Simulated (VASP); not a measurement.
# PbS (Fm-3m) in VASP: dielectric tensor with r2SCAN

Aim: the dielectric tensor of PbS with r2SCAN.

Program: VASP 6.6.1. These are calculated values, not measurements. Logs are shortened: lines on timing, memory, paths and dates and some standing lists are left out, and cuts for length are marked.

## Step 1: The cell of the first run

It takes space group Fm-3m (No. 225, cubic). The conventional cell has a = 5.974 Å, b = 5.974 Å, c = 5.974 Å, α = 90.00°, β = 90.00°, γ = 90.00°. Pb (site symmetry m-3m) has 6 S at 2.99 Å within 3.9 Å. S (site symmetry m-3m) has 6 Pb at 2.99 Å within 3.9 Å.

## Step 2: Dielectric tensor, r2SCAN

INCAR reads:

```
ALGO     = Normal         # electronic algorithm
EDIFF    = 1E-8           # SCF threshold, eV
ENCUT    = 520            # plane-wave cutoff, eV
ISIF     = 2              # what is computed and relaxed
ISMEAR   = 0              # smearing method
LASPH    = True           # aspherical terms in the spheres
LCALCEPS = True         
LCHARG   = False          # write CHGCAR
LMIXTAU  = True         
LREAL    = False          # projectors in reciprocal space
LWAVE    = False          # write WAVECAR
METAGGA  = R2SCAN         # meta-GGA
NELM     = 100            # most SCF steps
PREC     = Accurate       # precision mode
SIGMA    = 0.01           # smearing width, eV
```

KPOINTS reads:

```
k-points
0
Gamma
  6 6 6
```

POSCAR reads:

```
PbS
1.0
    0.0000000000      2.9872326762      2.9872326762
    2.9872326762      0.0000000000      2.9872326762
    2.9872326762      2.9872326762      0.0000000000
Pb S
1 1
Direct
    0.0000000000      0.0000000000      0.0000000000
    0.5000000000      0.5000000000      0.5000000000
```

Potentials or basis: VASP PAW PBE potentials, release 64 (Pb_d, S).

Run with:

```
cat potpaw_PBE.64/Pb_d/POTCAR potpaw_PBE.64/S/POTCAR > POTCAR
mpirun -np 1 vasp_std > vasp.out
```

OUTCAR:

```text
EDIFF = 1E-8
   ENCUT = 520
   ISIF = 2
   ISMEAR = 0
   LASPH = True
   LREAL = False
   METAGGA = R2SCAN
   NELM = 100
   PREC = Accurate

 ion  position               nearest neighbor table
   1  0.000  0.000  0.000-   2 2.99   2 2.99   2 2.99   2 2.99   2 2.99   2 2.99
   2  0.500  0.500  0.500-   1 2.99   1 2.99   1 2.99   1 2.99   1 2.99   1 2.99

  LATTYP: Found a face centered cubic cell.
 ALAT       =     5.9744653524

  Lattice vectors:

 A1 = (   0.0000000000,   2.9872326762,   2.9872326762)
 A2 = (   2.9872326762,   0.0000000000,   2.9872326762)
 A3 = (   2.9872326762,   2.9872326762,   0.0000000000)

Analysis of symmetry for initial positions (statically):
=====================================================================
 Subroutine PRICEL returns:
 Original cell was already a primitive cell.

 Routine SETGRP: Setting up the symmetry group for a
 face centered cubic supercell.

 Subroutine GETGRP returns: Found 48 space group operations
 (whereof 48 operations were pure point group operations)
 out of a pool of 48 trial point group operations.

The static configuration has the point symmetry O_h .

Analysis of symmetry for dynamics (positions and initial velocities):
=====================================================================
 Subroutine PRICEL returns:
 Original cell was already a primitive cell.

 Routine SETGRP: Setting up the symmetry group for a
 face centered cubic supercell.

 Subroutine GETGRP returns: Found 48 space group operations
 (whereof 48 operations were pure point group operations)
 out of a pool of 48 trial point group operations.

The dynamic configuration has the point symmetry O_h .

 Subroutine INISYM returns: Found 48 space group operations
 (whereof 48 operations are pure point group operations),
 and found     1 'primitive' translations

----------------------------------------------------------------------------------------

                                     Primitive cell

  volume of cell :      53.3135

  direct lattice vectors                    reciprocal lattice vectors
     0.000000000  2.987232676  2.987232676    -0.167378994  0.167378994  0.167378994
     2.987232676  0.000000000  2.987232676     0.167378994 -0.167378994  0.167378994
     2.987232676  2.987232676  0.000000000     0.167378994  0.167378994 -0.167378994

  length of vectors
     4.224584965  4.224584965  4.224584965     0.289908922  0.289908922  0.289908922

  position of ions in fractional coordinates (direct lattice)
     0.000000000  0.000000000  0.000000000
     0.500000000  0.500000000  0.500000000

  ion indices of the primitive-cell ions
   primitive index   ion index
                 1           1
                 2           2

----------------------------------------------------------------------------------------

 KPOINTS: k-points

Automatic generation of k-mesh.
 Grid dimensions read from file:
 generate k-points for:    6    6    6

 Generating k-lattice:

  Cartesian coordinates                     Fractional coordinates (reciprocal lattice)
    -0.027896499  0.027896499  0.027896499     0.166666667  0.000000000  0.000000000
     0.027896499 -0.027896499  0.027896499     0.000000000  0.166666667  0.000000000
     0.027896499  0.027896499 -0.027896499     0.000000000  0.000000000  0.166666667

  Length of vectors
     0.048318154  0.048318154  0.048318154

  Shift w.r.t. Gamma in fractional coordinates (k-lattice)
     0.000000000  0.000000000  0.000000000

 Subroutine IBZKPT returns following result:
 ===========================================

 Found     16 irreducible k-points:

 Following reciprocal coordinates:
            Coordinates               Weight
  0.000000  0.000000  0.000000      1.000000
  0.166667  0.000000  0.000000      8.000000
  0.333333  0.000000  0.000000      8.000000
  0.500000  0.000000  0.000000      4.000000
  0.166667  0.166667  0.000000      6.000000
  0.333333  0.166667  0.000000     24.000000
[... 8 lines left out ...]
 -0.333333  0.333333  0.166667     24.000000
 -0.333333  0.500000  0.166667     12.000000
   k-points           NKPTS =     16   k-points in BZ     NKDIM =     16   number of bands    NBANDS=     14
   number of dos      NEDOS =    301   number of ions     NIONS =      2
   total plane-waves  NPLWV =  32768
   dimension x,y,z NGX =    32 NGY =   32 NGZ =   32
   dimension x,y,z NGXF=    64 NGYF=   64 NGZF=   64
   ions per type =               1   1
   NGX,Y,Z   is equivalent  to a cutoff of  12.59, 12.59, 12.59 a.u.
   NGXF,Y,Z  is equivalent  to a cutoff of  25.19, 25.19, 25.19 a.u.
 SYSTEM =  unknown system
   PREC   = accura    normal or accurate (medium, high low for compatibility)
   ISTART =      0    job   : 0-new  1-cont  2-samecut
   ICHARG =      2    charge: 1-file 2-atom 10-const
   ISPIN  =      1    spin polarized calculation?
   LNONCOLLINEAR =      F non collinear calculations
   LSORBIT =      F    spin-orbit coupling
   LASPH  =      T    aspherical Exc in radial PAW
   ENCUT  =  520.0 eV  38.22 Ry    6.18 a.u.   7.85  7.85  7.85*2*pi/ulx,y,z
   NELM   =    100;   NELMIN=  2; NELMDL= -5     # of ELM steps
   EDIFF  = 0.1E-07   stopping-criterion for ELM
   LREAL  =      F    real-space projection
   EDIFFG = 0.1E-06   stopping-criterion for IOM
   NSW    =      0    number of steps for IOM
   IBRION =     -1    ionic relax: 0-MD 1-quasi-New 2-CG
   NFREE  =      0    steps in history (QN), initial steepest desc. (CG)
   ISIF   =      2    stress and relaxation
   ISYM   =      2    0-nonsym 1-usesym 2-fastsym
   POTIM  = 0.5000    time-step for ionic-motion
   TEBEG  =    0.0;   TEEND  =   0.0 temperature during run
   PSTRESS=    0.0 pullay stress
   NELECT =      20.0000    total number of electrons
   NUPDOWN=      -1.0000    fix difference up-down
   EMIN   =  10.00;   EMAX   =-10.00  energy-range for DOS
   EFERMI =   0.00;   METHOD = LEGACY
   ISMEAR =     0;   SIGMA  =   0.01  broadening in eV -4-tet -1-fermi 0-gaus
   EFERMI_NEDOS =   21; number of points for ismear=-14 and -15
   IALGO  =     38    algorithm
   IMIX   =      4    mixing-type and parameters
     AMIX     =   0.40;   BMIX     =  1.00
     AMIX_MAG =   1.60;   BMIX_MAG =  1.00
  volume/ion in A,a.u.               =      26.66       179.89
  Fermi-wavevector in a.u.,A,eV,Ry     =   1.180699  2.231197 18.967196  1.394050
  Thomas-Fermi vector in A             =   2.316986
   LORBIT       =      0    0 simple, 1 ext, 2 COOP (PROOUT), +10 PAW based schemes
   METAGGA = R2SCAN    functional components
   LHFCALC =     F    Hartree Fock is set to
   AEXX    =    0.0000 exact exchange contribution
   IVDW    =     0    specifies the selected vdW correction
   LEPSILON=     F    determine dielectric tensor
   LRPA    =     F    only Hartree local field effects (RPA)
   LRPA       =     F
 non-spin polarized calculation
 Gauss-broadening in eV      SIGMA  =   0.01
  energy-cutoff  :      520.00
  volume of cell :       53.31
 maximum number of plane-waves:      1459
   NGX = 15   NGY = 15   NGZ = 15

 Total electronic dipole moment: p[elc]=(     0.00000    -0.00000    -0.00000 ) |e| Angst

 Total electronic dipole moment: p[elc]=(     0.00000     0.00000    -0.00000 ) |e| Angst

 number of electron      20.0000001 magnetization

 Free energy of the ion-electron system (eV)
  ---------------------------------------------------
  ext. energy  EPLUGINS =         0.00000000
  ---------------------------------------------------
  free energy    TOTEN  =       -65.61338074 eV

  energy without entropy =      -65.61338074  energy(sigma->0) =      -65.61338074

 E-fermi :   5.4521     XC(G=0): -10.1464

 val. band max:        5.3951024341   @ k =   0.5000   0.0000   0.0000
 cond. band min:   10000.0000000000   @ k =   0.0000   0.0000   0.0000
 fundamental gap:   9994.6048975659
 Fermi energy:         5.4520876368

 k-point     1 :       0.0000    0.0000    0.0000
  band No.  band energies     occupation
      1     -12.0009      2.00000
      2     -12.0008      2.00000
      3     -12.0008      2.00000
      4     -11.9843      2.00000
      5     -11.9843      2.00000
      6      -8.6001      2.00000
      7      -0.7308      2.00000
      8       3.1947      2.00000
      9       3.1947      2.00000
     10       3.1947      2.00000
     11   10000.0000      0.00000
     12   10000.0000      0.00000
     13   10000.0000      0.00000
     14   10000.0000      0.00000

 k-point     2 :       0.1667    0.0000    0.0000
  band No.  band energies     occupation
      1     -11.9997      2.00000
      2     -11.9984      2.00000
      3     -11.9984      2.00000
      4     -11.9838      2.00000
      5     -11.9837      2.00000
      6      -8.3703      2.00000
      7      -1.5012      2.00000
      8       3.2690      2.00000
      9       3.2690      2.00000
     10       3.7759      2.00000
     11   10000.0000      0.00000
     12   10000.0000      0.00000
     13   10000.0000      0.00000
     14   10000.0000      0.00000

 k-point     3 :       0.3333    0.0000    0.0000
  band No.  band energies     occupation
      1     -12.0104      2.00000
      2     -12.0104      2.00000
      3     -11.9980      2.00000
      4     -11.9658      2.00000
      5     -11.9658      2.00000
      6      -7.7952      2.00000
      7      -2.8575      2.00000
      8       3.4572      2.00000
      9       3.4573      2.00000
     10       4.7143      2.00000
     11   10000.0000      0.00000
     12   10000.0000      0.00000
     13   10000.0000      0.00000
     14   10000.0000      0.00000
[... 324 lines left out ...]
 k-point    23 :       0.0000    0.1667    0.1667
  band No.  band energies     occupation
      1     -12.0077      2.00000
      2     -12.0065      2.00000
      3     -11.9874      2.00000
      4     -11.9874      2.00000
      5     -11.9783      2.00000
      6      -8.2873      2.00000
      7      -1.5204      2.00000
      8       2.8648      2.00000
      9       2.8648      2.00000
     10       4.2796      2.00000
     11   10000.0000      0.00000
     12   10000.0000      0.00000
     13   10000.0000      0.00000
     14   10000.0000      0.00000

 k-point    24 :       0.0000    0.3333    0.1667
  band No.  band energies     occupation
      1     -12.0338      2.00000
      2     -12.0049      2.00000
      3     -11.9905      2.00000
      4     -11.9752      2.00000
      5     -11.9623      2.00000
      6      -7.8113      2.00000
      7      -2.3859      2.00000
      8       2.7511      2.00000
      9       2.8066      2.00000
     10       3.9867      2.00000
     11   10000.0000      0.00000
     12   10000.0000      0.00000
     13   10000.0000      0.00000
     14   10000.0000      0.00000

 [... further k-points ...]

------------------------ aborting loop because EDIFF is reached ----------------------------------------

            Ionic dipole moment: p[ion]=(   -17.92340   -17.92340   -17.92340 ) |e| Angst

 Total electronic dipole moment: p[elc]=(     0.00022     0.00022     0.03785 ) |e| Angst

 MACROSCOPIC STATIC DIELECTRIC TENSOR (including local field effects)
 ------------------------------------------------------
          13.845538     0.000000    -0.000000
           0.000000    13.845538     0.000000
           0.000000     0.000000    13.845538
 ------------------------------------------------------

 PIEZOELECTRIC TENSOR (including local field effects) (e Angst)
          XX          YY          ZZ          XY          YZ          ZX
  --------------------------------------------------------------------------------
  x     0.00000     0.00000     0.00000     0.00000     0.00000     0.00000
  y     0.00000     0.00000     0.00000     0.00000     0.00000     0.00000
  z     0.00000     0.00000     0.00000     0.00000     0.00000     0.00000

 PIEZOELECTRIC TENSOR (including local field effects) (C/m^2)
          XX          YY          ZZ          XY          YZ          ZX
  --------------------------------------------------------------------------------
  x     0.00000     0.00000     0.00000     0.00000     0.00000     0.00000
  y     0.00000     0.00000     0.00000     0.00000     0.00000     0.00000
  z     0.00000     0.00000     0.00000     0.00000     0.00000     0.00000

 BORN EFFECTIVE CHARGES (including local field effects) (in |e|, cummulative output)
 ---------------------------------------------------------------------------------
 ion    1
    1     4.33670     0.00000     0.00000
    2     0.00000     4.33670     0.00000
    3    -0.00000    -0.00000     4.33670
 ion    2
    1    -4.33670    -0.00000    -0.00000
    2    -0.00000    -4.33670    -0.00000
    3     0.00000     0.00000    -4.33670

  FORCE on cell =-STRESS in cart. coord.  units (eV):
  Direction    XX          YY          ZZ          XY          YZ          ZX
  --------------------------------------------------------------------------------------
  -------------------------------------------------------------------------------------
  Total       -0.0118269     -0.0118269     -0.0118269      0.0000000      0.0000000      0.0000000
  in kB       -0.3554208     -0.3554208     -0.3554208      0.0000000      0.0000000      0.0000000
  external PRESSURE =      -0.3554208 kB  Pullay stress =       0.0000000 kB

 VOLUME and BASIS-vectors are now :
 -----------------------------------------------------------------------------
  energy-cutoff  :      520.00
  volume of cell :       53.31
      direct lattice vectors                 reciprocal lattice vectors
     0.000000000  2.987232676  2.987232676    -0.167378994  0.167378994  0.167378994
     2.987232676  0.000000000  2.987232676     0.167378994 -0.167378994  0.167378994
     2.987232676  2.987232676  0.000000000     0.167378994  0.167378994 -0.167378994

 POSITION                                       TOTAL-FORCE (eV/Angst)
 -----------------------------------------------------------------------------------
      0.00000      0.00000      0.00000         0.000000     -0.000000     -0.000000
      2.98723      2.98723      2.98723        -0.000000      0.000000      0.000000
 -----------------------------------------------------------------------------------
    total drift:                                0.000000     -0.000000     -0.000000

  FREE ENERGIE OF THE ION-ELECTRON SYSTEM (eV)
  ---------------------------------------------------
  free  energy   TOTEN  =       -65.6133807418 eV

  energy  without entropy=      -65.6133807418  energy(sigma->0) =      -65.61338074
```

Run time: 46 min. Hardware: 1 thread of Intel Xeon 6975P-C (Granite Rapids), shared host; peak memory 0.37 GiB.

What came out:

```yaml
Band_gap_on_the_k_mesh: 0.70 eV
Electronic_dielectric_tensor_diagonal: 13.85
Born_charges_mean_of_the_diagonal: Pb +4.34; S -4.34 e
```

Electronic dielectric tensor:
```
13.85  0.00  0.00
 0.00 13.85  0.00
 0.00  0.00 13.85
```

Born effective charge tensors (e):
atom 1, Pb
```
4.34 0.00 0.00
0.00 4.34 0.00
0.00 0.00 4.34
```
atom 2, S
```
-4.34  0.00  0.00
 0.00 -4.34  0.00
 0.00  0.00 -4.34
```

Dipole moments of the cell (e·Å, modulo the quantum; the electronic one includes what the last applied field induces): ionic -17.923, -17.923, -17.923; electronic 0.000, 0.000, 0.038

Caveat: the PAW data sets were made with another functional, which shifts forces and pressure a little; spin-orbit coupling is left out, which moves the levels of the heavy elements. A k mesh can miss the band edges.

Where the log of VASP gives a gap of about 10000 eV, its empty bands hold a placeholder energy. The results here don't use that gap.

A field or a displacement lowers the symmetry, so a later listing in VASP's log can have more k points than the NKPTS at its start.

Follow-up:

There is a warning in the output of the VASP run above:

```
One or more components of EFIELD_PEAD are too large for comfort. In
all probability, you are too near to the onset of Zener tunneling.
Possible SOLUTIONS:
) Choose a smaller electric field.
) Use a less dense grid of k-points.
```

The finite field is too strong for this gap and k mesh. Near the onset of Zener tunnelling the polarised state is no longer stable, and the response needn't be linear. A weaker field also needs a tight EDIFF, as the signal shrinks with it.

So the calculation was run again with this line in the INCAR, and nothing else changed:

```
EFIELD_PEAD = 0.002 0.002 0.002
```

The warning no longer appears.

|  | first run | second run |
| --- | --- | --- |
| electronic dielectric constant, mean of the diagonal | 13.85 | 13.69 |
| largest Born charge in size, mean of the diagonal (e) | 4.34 | 4.40 |

With the change the largest Born charge rises by 0.06 e and the dielectric constant falls by 0.16 (1.2 %). The weaker field's signal is nearer the noise of the electronic convergence, so the difference is a guide to the uncertainty rather than a correction.

Both runs used VASP 6.6.1, the later one in a build with local bug fixes that don't change this comparison. The second took 28 min on one core of an Intel Xeon Platinum 8375C, on a shared host.
